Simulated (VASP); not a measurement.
A run of VASP 6.6.1 is set up as follows.

POSCAR

```
PbO
1.0
    4.1968627369      0.0000000000      0.0000000000
   -2.0984313684      3.6345897463      0.0000000000
    0.0000000000      0.0000000000      5.6222893323
Pb O
2 2
Direct
    0.3333333333      0.6666666667     -0.0195315470
    0.6666666667      0.3333333333      0.4804684530
    0.3333333333      0.6666666667      0.3945315470
    0.6666666667      0.3333333333      0.8945315470
```

The input INCAR.step1:

```
PREC = Accurate ; ENCUT = 500
EDIFF = 1E-8 ; ISMEAR = 0
SIGMA = 0.01 ; LREAL = False
LASPH = True ; NELM = 100
ALGO = Normal ; LWAVE = True
LCHARG = False
```

File INCAR.step2:

```
PREC = Accurate ; ENCUT = 500
EDIFF = 1E-8 ; ISMEAR = 0
SIGMA = 0.01 ; LREAL = False
LASPH = True ; NELM = 1
ALGO = Exact ; LWAVE = True
LCHARG = False ; NBANDS = 246
LOPTICS = True ; ISTART = 1
```

The input INCAR.step3:

```
PREC = Accurate ; ENCUT = 500
EDIFF = 1E-8 ; ISMEAR = 0
SIGMA = 0.01 ; LREAL = False
LASPH = True ; ALGO = EVGW0
LWAVE = False ; LCHARG = False
NELMGW = 1 ; NBANDS = 246
ENCUTGW = 60.0 ; NOMEGA = 48
PRECFOCK = Fast ; ISTART = 1
NBANDSGW = 30
```

KPOINTS

```
regular mesh
0
Gamma
  3 3 2
```

Potentials or basis: VASP PAW LDA potentials, release 64 (Pb_d_GW, O_GW).

The run is started by

```sh
$ cat potpaw_LDA.64/Pb_d_GW/POTCAR potpaw_LDA.64/O_GW/POTCAR > POTCAR
$ cp INCAR.step1 INCAR
$ mpirun -np 1 vasp_std > vasp.out
$ cp INCAR.step2 INCAR
$ mpirun -np 1 vasp_std > vasp.out
$ cp INCAR.step3 INCAR
$ mpirun -np 1 vasp_std > vasp.out
```

(1) Predict the quasiparticle gap.

(2) Predict the least direct quasiparticle gap.

(3) Predict the band gap on the k mesh, mean-field level.

Results:

(1) 3.13 eV.

(2) 3.16 eV.

(3) 1.96 eV, indirect (least direct gap 2.00 eV).

Caveat: the k points lie up to 0.58 Å⁻¹ apart; screening cutoff and mesh are small and nothing is extrapolated, so the quasiparticle values aren't converged; spin-orbit coupling is left out, which moves the levels of the heavy elements.

Time and hardware: the VASP run behind this (4 atoms in its input) took 11 min on one MPI rank of Intel Xeon Platinum 8259CL (Skylake/Cascade Lake). The host was shared with other jobs.

A second look at the settings:

The output of the VASP run above holds a warning:

```
Automatic setting of frequency mesh for GW failed. Frequency mesh
properly not suitable for determining QP energies. Consider
increasing number of kpoints.
```

The frequency grid, with NOMEGA = 48 and OMEGAMAX left to VASP, is too coarse for a Kohn–Sham gap of 1.96 eV. The warning speaks of k-points, but it appears when OMEGAMAX/NOMEGA is more than about half the Kohn–Sham gap, and a denser frequency grid ends it on the same k mesh.

So the calculation was run again with these lines in the INCAR, and nothing else changed:

```
NOMEGA = 96
OMEGAMAX = 30
```

The warning no longer appears. A third run, with NOMEGA = 192, tests whether that is enough.

|  | first run | second run | third run |
| --- | --- | --- | --- |
| quasiparticle gap (eV) | 3.13 | 2.32 | 2.30 |
| least direct quasiparticle gap (eV) | 3.16 | 2.32 | 2.30 |

The coarse grid made the gap 0.81 eV wider than the second run's. Refining further moves it by only 0.02 eV, so about 2.30 eV is the value to keep from these settings. The k mesh, the bands and the response cutoff are unchanged, so this says nothing about their convergence.

All runs used VASP 6.6.1, the later ones in a build with local bug fixes that don't change this comparison. The second took 9.9 min on one core of an Intel Xeon Platinum 8375C, on a shared host.
